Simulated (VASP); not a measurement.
## SiC: dielectric tensor with r2SCAN

Crystal: SiC.

```xyz
2
Lattice="0.0000 2.1781 2.1781 2.1781 0.0000 2.1781 2.1781 2.1781 0.0000" Properties=species:S:1:pos:R:3 pbc="T T T"
Si    0.0000    0.0000    0.0000
C     1.0890    1.0890    1.0890
```

| Property | Result |
| --- | --- |
| Program | VASP 6.6.1 |
| Task | dielectric tensor |
| Functional | r2SCAN |
| Potentials or basis | VASP PAW PBE potentials, release 64 (Si, C) |
| Cutoff | 520 eV |
| k mesh | 8 × 8 × 8 |
| Occupations | gaussian, width 0.01 eV |
| Spin | no spin polarisation |
| Dipole correction | no |
| Further INCAR settings | ALGO = Normal; EDIFF = 1e-08 |

| Quantity | Value |
| --- | --- |
| Band gap on the k mesh | 1.72 eV, indirect (least direct gap 5.06 eV) |
| Electronic dielectric tensor (diagonal) | 6.49 |
| Born charges (mean of the diagonal) | Si +2.70; C -2.70 e |

Levels at points of the mesh, in eV from the valence-band top:
| k point | band 1 | band 2 | band 3 | band 4 | band 5 | band 6 | band 7 | band 8 |
| --- | --- | --- | --- | --- | --- | --- | --- | --- |
| (0.00, 0.00, 0.00) | -16.19 | 0.00 | 0.00 | 0.00 | 6.85 | 7.86 | 7.86 | 7.86 |
| (0.50, 0.00, 0.00) | -12.56 | -8.83 | -1.11 | -1.11 | 6.00 | 7.76 | 7.76 | 10.96 |
| (0.50, 0.50, 0.00) | -11.10 | -8.05 | -3.34 | -3.34 | 1.72 | 4.83 | 15.15 | 15.15 |

Electronic dielectric tensor:
```
6.49 0.00 0.00
0.00 6.49 0.00
0.00 0.00 6.49
```

Born effective charge tensors (e):
atom 1, Si
```
2.70 0.00 0.00
0.00 2.70 0.00
0.00 0.00 2.70
```
atom 2, C
```
-2.70  0.00  0.00
 0.00 -2.70  0.00
 0.00  0.00 -2.70
```

Dipole moments of the cell (e·Å, modulo the quantum; the electronic one includes what the last applied field induces): ionic 4.356, 4.356, 4.356; electronic 0.003, 0.003, 0.009

Wall time 10 min on 1 thread of Intel(R) Xeon(R) Platinum 8488C (Sapphire Rapids) (shared host), peak memory 0.24 GiB.

Caveat: the PAW data sets were made with another functional, which shifts forces and pressure a little. r2SCAN opens gaps a little over a GGA but as a rule still falls short of measured ones.

Refining the calculation:

There is a warning in the output of the VASP run above:

```
One or more components of EFIELD_PEAD are too large for comfort. In
all probability, you are too near to the onset of Zener tunneling.
Possible SOLUTIONS:
) Choose a smaller electric field.
) Use a less dense grid of k-points.
```

The finite field is too strong for this gap and k mesh. Near the onset of Zener tunnelling the polarised state is no longer stable, and the response needn't be linear. A weaker field also needs a tight EDIFF, as the signal shrinks with it.

The run was repeated with this line in the INCAR, all else as before:

```
EFIELD_PEAD = 0.002 0.002 0.002
```

The warning no longer appears.

|  | first run | second run |
| --- | --- | --- |
| electronic dielectric constant, mean of the diagonal | 6.49 | 6.64 |
| largest Born charge in size, mean of the diagonal (e) | 2.70 | 2.76 |

With the change the largest Born charge rises by 0.06 e and the dielectric constant rises by 0.15 (2.3 %). The weaker field's signal is nearer the noise of the electronic convergence, so the difference is a guide to the uncertainty rather than a correction.

Both runs used VASP 6.6.1, the later one in a build with local bug fixes that don't change this comparison. The second took 288 s on one core of an Intel Xeon 6975P-C, on a shared host.

The run was launched with:

```sh
cat potpaw_PBE.64/Si/POTCAR potpaw_PBE.64/C/POTCAR > POTCAR
mpirun -np 1 vasp_std > vasp.out
```
